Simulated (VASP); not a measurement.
# MgO (Fm-3m) in VASP: further runs

MgO is run at these levels: LDA, r2SCAN, PBE0; tasks: relaxation of cell and atoms, single point.

Program: VASP 6.6.1. These are calculated values, not measurements. Logs are shortened: lines on timing, memory, paths and dates and some standing lists are left out, and cuts for length are marked.

## Step 1: The cell of the first run

It takes space group Fm-3m (No. 225, cubic). Conventional cell: a = 4.194 Å, b = 4.194 Å, c = 4.194 Å, α = 90.00°, β = 90.00°, γ = 90.00°. Within 2.8 Å of Mg (site symmetry m-3m) lie 6 O at 2.10 Å. O (site symmetry m-3m) has 6 Mg at 2.10 Å within 2.8 Å.

## Step 2: Relaxation of cell and atoms, LDA

Contents of INCAR:

```
SYSTEM = MgO
  PREC = Accurate
  ENCUT = 600
  EDIFF = 1E-7
  ISMEAR = -1
  SIGMA = 0.05
  LREAL = .FALSE.
  LASPH = .TRUE.
  NELM = 120
  ALGO = Normal
  ISIF = 3
  LWAVE = .FALSE.
  LCHARG = .FALSE.
  GGA = CA
  IBRION = 2
  NSW = 60
  EDIFFG = -0.01
  GGA_COMPAT = .FALSE.
  NELMIN = 4
```

Contents of KPOINTS:

```
Automatic mesh
0
G
  11 11 11
  0 0 0
```

Contents of POSCAR:

```
MgO
1.0
    0.0000000000      2.0970013927      2.0970013927
    2.0970013927      0.0000000000      2.0970013927
    2.0970013927      2.0970013927      0.0000000000
Mg O
1 1
Direct
    0.0000000000      0.0000000000      0.0000000000
    0.5000000000      0.5000000000      0.5000000000
```

Potentials or basis: VASP PAW LDA potentials, release 64 (Mg_sv, O).

On the command line:

```bash
> cat potpaw_LDA.64/Mg_sv/POTCAR potpaw_LDA.64/O/POTCAR > POTCAR
> mpirun -np 1 vasp_std > vasp.out
```

OUTCAR:

```text
SYSTEM = MgO
   PREC = Accurate
   ENCUT = 600
   EDIFF = 1E-7
   ISMEAR = -1
   LREAL = .FALSE.
   LASPH = .TRUE.
   NELM = 120
   ISIF = 3
   GGA = CA
   IBRION = 2
   NSW = 60
   EDIFFG = -0.01
   NELMIN = 4

 ion  position               nearest neighbor table
   1  0.000  0.000  0.000-   2 2.10   2 2.10   2 2.10   2 2.10   2 2.10   2 2.10
   2  0.500  0.500  0.500-   1 2.10   1 2.10   1 2.10   1 2.10   1 2.10   1 2.10

  LATTYP: Found a face centered cubic cell.
 ALAT       =     4.1940027854

  Lattice vectors:

 A1 = (   0.0000000000,   2.0970013927,   2.0970013927)
 A2 = (   2.0970013927,   0.0000000000,   2.0970013927)
 A3 = (   2.0970013927,   2.0970013927,   0.0000000000)

Analysis of symmetry for initial positions (statically):
=====================================================================
 Subroutine PRICEL returns:
 Original cell was already a primitive cell.

 Routine SETGRP: Setting up the symmetry group for a
 face centered cubic supercell.

 Subroutine GETGRP returns: Found 48 space group operations
 (whereof 48 operations were pure point group operations)
 out of a pool of 48 trial point group operations.

The static configuration has the point symmetry O_h .

Analysis of symmetry for dynamics (positions and initial velocities):
=====================================================================
 Subroutine PRICEL returns:
 Original cell was already a primitive cell.

 Routine SETGRP: Setting up the symmetry group for a
 face centered cubic supercell.

 Subroutine GETGRP returns: Found 48 space group operations
 (whereof 48 operations were pure point group operations)
 out of a pool of 48 trial point group operations.

The dynamic configuration has the point symmetry O_h .

 Subroutine INISYM returns: Found 48 space group operations
 (whereof 48 operations are pure point group operations),
 and found     1 'primitive' translations

----------------------------------------------------------------------------------------

                                     Primitive cell

  volume of cell :      18.4428

  direct lattice vectors                    reciprocal lattice vectors
     0.000000000  2.097001393  2.097001393    -0.238435702  0.238435702  0.238435702
     2.097001393  0.000000000  2.097001393     0.238435702 -0.238435702  0.238435702
     2.097001393  2.097001393  0.000000000     0.238435702  0.238435702 -0.238435702

  length of vectors
     2.965607810  2.965607810  2.965607810     0.412982751  0.412982751  0.412982751

  position of ions in fractional coordinates (direct lattice)
     0.000000000  0.000000000  0.000000000
     0.500000000  0.500000000  0.500000000

  ion indices of the primitive-cell ions
   primitive index   ion index
                 1           1
                 2           2

----------------------------------------------------------------------------------------

 KPOINTS: Automatic mesh

Automatic generation of k-mesh.
 Grid dimensions read from file:
 generate k-points for:   11   11   11

 Generating k-lattice:

  Cartesian coordinates                     Fractional coordinates (reciprocal lattice)
    -0.021675973  0.021675973  0.021675973     0.090909091  0.000000000  0.000000000
     0.021675973 -0.021675973  0.021675973     0.000000000  0.090909091  0.000000000
     0.021675973  0.021675973 -0.021675973     0.000000000  0.000000000  0.090909091

  Length of vectors
     0.037543886  0.037543886  0.037543886

  Shift w.r.t. Gamma in fractional coordinates (k-lattice)
     0.000000000  0.000000000  0.000000000

 Subroutine IBZKPT returns following result:
 ===========================================

 Found     56 irreducible k-points:

 Following reciprocal coordinates:
            Coordinates               Weight
  0.000000  0.000000  0.000000      1.000000
  0.090909  0.000000  0.000000      8.000000
  0.181818  0.000000  0.000000      8.000000
  0.272727  0.000000  0.000000      8.000000
  0.363636  0.000000  0.000000      8.000000
  0.454545  0.000000  0.000000      8.000000
[... 16 lines left out ...]
 -0.272727  0.181818  0.000000     24.000000
 -0.181818  0.181818  0.000000     12.000000
 [... further k-points ...]
   k-points           NKPTS =     56   k-points in BZ     NKDIM =     56   number of bands    NBANDS=     12
   number of dos      NEDOS =    301   number of ions     NIONS =      2
   total plane-waves  NPLWV =  13824
   dimension x,y,z NGX =    24 NGY =   24 NGZ =   24
   dimension x,y,z NGXF=    48 NGYF=   48 NGZF=   48
   ions per type =               1   1
   NGX,Y,Z   is equivalent  to a cutoff of  13.45, 13.45, 13.45 a.u.
   NGXF,Y,Z  is equivalent  to a cutoff of  26.91, 26.91, 26.91 a.u.
 SYSTEM =  MgO
   PREC   = accura    normal or accurate (medium, high low for compatibility)
   ISTART =      0    job   : 0-new  1-cont  2-samecut
   ICHARG =      2    charge: 1-file 2-atom 10-const
   ISPIN  =      1    spin polarized calculation?
   LNONCOLLINEAR =      F non collinear calculations
   LSORBIT =      F    spin-orbit coupling
   LASPH  =      T    aspherical Exc in radial PAW
   ENCUT  =  600.0 eV  44.10 Ry    6.64 a.u.   5.92  5.92  5.92*2*pi/ulx,y,z
   NELM   =    120;   NELMIN=  4; NELMDL= -5     # of ELM steps
   EDIFF  = 0.1E-06   stopping-criterion for ELM
   LREAL  =      F    real-space projection
   EDIFFG = -.1E-01   stopping-criterion for IOM
   NSW    =     60    number of steps for IOM
   IBRION =      2    ionic relax: 0-MD 1-quasi-New 2-CG
   NFREE  =      1    steps in history (QN), initial steepest desc. (CG)
   ISIF   =      3    stress and relaxation
   ISYM   =      2    0-nonsym 1-usesym 2-fastsym
   POTIM  = 0.5000    time-step for ionic-motion
   TEBEG  =    0.0;   TEEND  =   0.0 temperature during run
   PSTRESS=    0.0 pullay stress
   NELECT =      16.0000    total number of electrons
   NUPDOWN=      -1.0000    fix difference up-down
   EMIN   =  10.00;   EMAX   =-10.00  energy-range for DOS
   EFERMI =   0.00;   METHOD = LEGACY
   ISMEAR =    -1;   SIGMA  =   0.05  broadening in eV -4-tet -1-fermi 0-gaus
   EFERMI_NEDOS =   21; number of points for ismear=-14 and -15
   IALGO  =     38    algorithm
   IMIX   =      4    mixing-type and parameters
     AMIX     =   0.40;   BMIX     =  1.00
     AMIX_MAG =   1.60;   BMIX_MAG =  1.00
  volume/ion in A,a.u.               =       9.22        62.23
  Fermi-wavevector in a.u.,A,eV,Ry     =   1.561371  2.950563 33.169363  2.437879
  Thomas-Fermi vector in A             =   2.664446
   LORBIT       =      0    0 simple, 1 ext, 2 COOP (PROOUT), +10 PAW based schemes
   GGA     = CA    functional components
   LHFCALC =     F    Hartree Fock is set to
   AEXX    =    0.0000 exact exchange contribution
   IVDW    =     0    specifies the selected vdW correction
   LEPSILON=     F    determine dielectric tensor
   LRPA    =     F    only Hartree local field effects (RPA)
 conjugate gradient relaxation of ions
 non-spin polarized calculation
  energy-cutoff  :      600.00
  volume of cell :       18.44
 maximum number of plane-waves:       626
   NGX = 11   NGY = 11   NGZ = 11

--------------------------------------- Ionic step        1  -------------------------------------------

 number of electron      15.9999998 magnetization

 Free energy of the ion-electron system (eV)
  ---------------------------------------------------
  ext. energy  EPLUGINS =         0.00000000
  ---------------------------------------------------
  free energy    TOTEN  =       -13.24356342 eV

  energy without entropy =      -13.24356342  energy(sigma->0) =      -13.24356342

------------------------ aborting loop because EDIFF is reached ----------------------------------------

  FORCE on cell =-STRESS in cart. coord.  units (eV):
  Direction    XX          YY          ZZ          XY          YZ          ZX
  --------------------------------------------------------------------------------------
  -------------------------------------------------------------------------------------
  Total       -0.4353693     -0.4353693     -0.4353693      0.0000000      0.0000000      0.0000000
  in kB      -37.8218029    -37.8218029    -37.8218029      0.0000000      0.0000000      0.0000000
  external PRESSURE =     -37.8218029 kB  Pullay stress =       0.0000000 kB
[... 57 lines left out ...]
  energy  without entropy=      -13.2477671079  energy(sigma->0) =      -13.24776711

--------------------------------------- Ionic step        3  -------------------------------------------

 number of electron      15.9999983 magnetization

 Free energy of the ion-electron system (eV)
  ---------------------------------------------------
  ext. energy  EPLUGINS =         0.00000000
  ---------------------------------------------------
  free energy    TOTEN  =       -13.24851153 eV

  energy without entropy =      -13.24851153  energy(sigma->0) =      -13.24851153

 E-fermi :   3.9702     XC(G=0): -12.1194

 val. band max:        2.8501607186   @ k =   0.0000   0.0000   0.0000
 cond. band min:       7.8854646149   @ k =   0.0000   0.0000   0.0000
 fundamental gap:      5.0353038963
 Fermi energy:         3.9702183532

 k-point     1 :       0.0000    0.0000    0.0000
  band No.  band energies     occupation
      1     -68.3712      2.00000
      2     -35.8335      2.00000
      3     -35.8335      2.00000
      4     -35.8335      2.00000
      5     -14.3252      2.00000
      6       2.8502      2.00000
      7       2.8502      2.00000
      8       2.8502      2.00000
      9       7.8855      0.00000
     10      18.5678      0.00000
     11      18.5678      0.00000
     12      18.5678      0.00000
[... 331 lines left out ...]
 k-point    24 :      -0.1818    0.1818    0.0000
  band No.  band energies     occupation
      1     -68.3634      2.00000
      2     -35.8909      2.00000
      3     -35.8555      2.00000
      4     -35.8380      2.00000
      5     -13.4353      2.00000
      6      -0.1147      2.00000
      7       1.6682      2.00000
      8       2.4396      2.00000
      9      11.1342      0.00000
     10      14.8613      0.00000
     11      18.4420      0.00000
     12      20.8324      0.00000

 [... further k-points ...]

------------------------ aborting loop because EDIFF is reached ----------------------------------------

  FORCE on cell =-STRESS in cart. coord.  units (eV):
  Direction    XX          YY          ZZ          XY          YZ          ZX
  --------------------------------------------------------------------------------------
  -------------------------------------------------------------------------------------
  Total       -0.0013473     -0.0013473     -0.0013473     -0.0000000     -0.0000000      0.0000000
  in kB       -0.1197442     -0.1197442     -0.1197442     -0.0000000     -0.0000000      0.0000000
  external PRESSURE =      -0.1197442 kB  Pullay stress =       0.0000000 kB
[... 17 lines left out ...]
  FREE ENERGIE OF THE ION-ELECTRON SYSTEM (eV)
  ---------------------------------------------------
  free  energy   TOTEN  =       -13.2485115299 eV

  energy  without entropy=      -13.2485115299  energy(sigma->0) =      -13.24851153

 reached required accuracy - stopping structural energy minimisation
```

Run time: 28 s. Hardware: 1 thread of AMD EPYC 9R45 (Zen 5), shared host; peak memory 0.1 GiB.

Results:

```yaml
Free_energy: -13.2485 eV
Relaxed_volume: 9.01 Å³/atom
Relaxed_cell: a = 2.943 Å, b = 2.943 Å, c = 2.943 Å, α = 60.00°, β = 60.00°, γ = 60.00°
Space_group_after_relaxing_to_0.05_Å: Fm-3m (No. 225)
Energy_gained_by_relaxing: 2.5 meV/atom
Ionic_steps: 3
Pressure_after_relaxing: 0.0 GPa
Band_gap_on_the_k_mesh: 5.04 eV, direct
```

The path:
| step | energy change (eV) | largest force (eV/Å) | pressure (GPa) | volume (Å³) |
| --- | --- | --- | --- | --- |
| 1 | 0.0000 | 0.0000 | -3.78 | 18.44 |
| 2 | -0.0042 | 0.0000 | 1.53 | 17.87 |
| 3 | -0.0049 | 0.0000 | -0.01 | 18.03 |

Final structure:
```xyz
2
Lattice="0.0000 2.0811 2.0811 2.0811 0.0000 2.0811 2.0811 2.0811 0.0000" Properties=species:S:1:pos:R:3 pbc="T T T"
Mg    0.0000    0.0000    0.0000
O     2.0811    2.0811    2.0811
```

Caveat: the cutoff is under 1.25 times the usual one of these potentials, so pressure, stress and relaxed cells hold a basis-set (Pulay) error.

## Step 3: Single point, r2SCAN

POSCAR is that of step 2.

Contents of INCAR.step1:

```
SYSTEM = MgO
PREC     = Accurate       ! precision mode
ENCUT    = 660            ! plane-wave cutoff, eV
ISMEAR   = -1             ! smearing method
SIGMA    = 0.05           ! smearing width, eV
LREAL    = .FALSE.        ! projectors in reciprocal space
LASPH    = .TRUE.         ! aspherical terms in the spheres
NELM     = 120            ! most SCF steps
NBANDS   = 15             ! bands
GGA      = PE             ! functional
ALGO     = Normal         ! electronic algorithm
EDIFF    = 1E-5           ! SCF threshold, eV
LWAVE    = .TRUE.         ! write WAVECAR
LCHARG   = .FALSE.        ! write CHGCAR
GGA_COMPAT= .FALSE.
```

Contents of INCAR.step2:

```
SYSTEM = MgO
PREC     = Accurate       ! precision mode
ENCUT    = 660            ! plane-wave cutoff, eV
EDIFF    = 1E-6           ! SCF threshold, eV
ISMEAR   = -1             ! smearing method
SIGMA    = 0.05           ! smearing width, eV
LREAL    = .FALSE.        ! projectors in reciprocal space
LASPH    = .TRUE.         ! aspherical terms in the spheres
NELM     = 120            ! most SCF steps
ALGO     = Normal         ! electronic algorithm
ISIF     = 2              ! what is computed and relaxed
LWAVE    = .FALSE.        ! write WAVECAR
LCHARG   = .TRUE.         ! write CHGCAR
METAGGA  = R2SCAN         ! meta-GGA
LMIXTAU  = .TRUE.       
LELF     = .TRUE.         ! ELF
LVHAR    = .TRUE.       
NBANDS   = 15             ! bands
ISTART   = 1            
GGA_COMPAT= .FALSE.
```

Contents of KPOINTS:

```
regular mesh
0
G
  11 11 11
  0 0 0
```

Potentials or basis: VASP PAW PBE potentials, release 64 (Mg_sv, O).

On the command line:

```bash
> cat potpaw_PBE.64/Mg_sv/POTCAR potpaw_PBE.64/O/POTCAR > POTCAR
> cp INCAR.step1 INCAR
> mpirun -np 1 vasp_std > vasp.out
> cp INCAR.step2 INCAR
> mpirun -np 1 vasp_std > vasp.out
```

It took 46 s on 1 thread of Intel Xeon 6975P-C (Granite Rapids), shared host; peak memory 0.17 GiB.

The run converged. Its results:

* Free energy: -16.1717 eV
* Pressure: 1.0 GPa
* Band gap on the k mesh: 5.79 eV, direct

Levels at points of the mesh, in eV from the valence-band top:
```
           k point  band 5  band 6  band 7  band 8  band 9  band 10  band 11  band 12
(0.00, 0.00, 0.00)  -18.25    0.00    0.00    0.00    5.79    16.94    16.94    16.94
```

Caveat: the PAW data sets were made with another functional, which shifts forces and pressure a little.

[end of part 1 of 2]

Checking the settings:

A setting needs another look in one of the VASP runs behind these results (MgO, LDA, 11×11×11 mesh, Mg_sv). ENCUT = 600 eV leaves little margin over the default cutoff (ENMAX) of the Mg_sv potential. An incomplete basis shows most in the stress, where it acts as a false pressure (Pulay stress), and so also in a relaxed cell. The usual choice for stresses is about 1.3 times the largest ENMAX.

The run was repeated with this line in the INCAR, and nothing else changed:

```
ENCUT = 650
```

|  | first run | second run |
| --- | --- | --- |
| relaxed volume per atom (Å³) | 9.01 | 8.99 |
| relaxed length of the first cell vector (Å) | 2.943 | 2.941 |
| gap on the k mesh (eV) | 5.04 | 5.05 |

Here the values hardly move, which could only be known by checking.

Both runs used VASP 6.6.1, the later one in a build with local bug fixes that don't change this comparison. The second took 20 s on one core of an Intel Xeon 6975P-C, on a shared host.
